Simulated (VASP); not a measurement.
Runs of VASP 6.6.1 on Mg2WO4. The structure is that of space group F-43m (No. 216), or close to it. The cells are those of the table. 

```tsv
task	potentials or basis	spin	cell	k mesh	cutoff (eV)	second run	gap on the mesh (eV)	pressure (GPa)	relaxed volume (Å³/atom)	largest force (eV/Å)
single point	VASP PAW PBE potentials, release 64 (Mg, W_sv, O)	off	a = 5.672 Å, angles 60.0°, 7 atoms	8 × 8 × 8	520	-	none	1.2	-	0.43
single point	VASP PAW PBE potentials, release 64 (Mg, W_sv, O)	collinear, zero start	a = 5.024 Å, angles 60.0°, 7 atoms	4 × 4 × 4	520	-	none	17.3	-	12.65
relaxation of cell and atoms	VASP PAW PBE potentials, release 64 (Mg, W_sv, O)	off	relaxed from a = 5.024 Å, angles 60.0°, 7 atoms	4 × 4 × 4	600	-	none	0.0	18.26	-
single point	VASP PAW PBE potentials, release 64 (Mg, W_sv, O)	off	a = 5.024 Å, angles 60.0°, 7 atoms	4 × 4 × 4	520	-	none	17.3	-	12.65
relaxation of cell and atoms	VASP PAW PBE potentials, release 64 (Mg, W_sv, O)	off	relaxed from a = 5.652 Å, angles 60.0°, 7 atoms	8 × 8 × 8	600	-	none	0.1	18.35	0.01
single point	VASP PAW PBE potentials, release 64 (Mg_sv, W_sv, O)	off	a = 5.672 Å, angles 60.0°, 7 atoms	8 × 8 × 8	600	valence_matched	none	(b)	-	0.42
single point	VASP PAW PBE potentials, release 64 (Mg, W_sv, O)	off	a = 5.652 Å, angles 60.0°, 7 atoms	4 × 4 × 4	520	-	none	(a)	-	0.43
```

Alike in all rows: level PBE; smearing gaussian 0.1 eV.

Question: Estimate the missing entries.

Answer: (a) 1.4; (b) 1.0.

Caveats: some runs use coarse meshes; spin-orbit coupling is left out, which moves the levels of the heavy elements; forces of over 1 eV/Å act on the atoms, so gaps and moduli don't describe the material at rest (some runs); the volume moved by over 15 % at a fixed basis, so the end points are rough (some runs); the cutoff is under 1.25 times the usual one of these potentials, so pressure, stress and relaxed cells hold a basis-set (Pulay) error (some runs).

A k mesh can miss the band edges, and the runs leave out spin-orbit coupling on W.

A gap of «none» marks levels without a gap at the run's occupations.

The runs don't all hold the same shells in valence.

Refining the calculation:

There is a fault in the input of one of the VASP runs behind these results (Mg2WO4, PBE, 8×8×8 mesh, Mg_sv W_sv). ENCUT = 600 eV leaves little margin over the default cutoff (ENMAX) of the Mg_sv potential. An incomplete basis shows most in the stress, where it acts as a false pressure (Pulay stress), and so also in a relaxed cell. The usual choice for stresses is about 1.3 times the largest ENMAX.

So the calculation was run again with this line in the INCAR, all else as before:

```
ENCUT = 650
```

|  | first run | second run |
| --- | --- | --- |
| pressure (GPa) | 1.01 | 0.86 |
| largest force on an atom (eV/Å) | 0.423 | 0.421 |

Here the changes are small in absolute terms, which could only be known by checking.

Both runs used VASP 6.6.1, the later one in a build with local bug fixes that don't change this comparison. The second took 243 s on one core of an Intel Xeon Platinum 8375C, on a shared host.

The runs were started with `mpirun -np 1 vasp_std > vasp.out`.
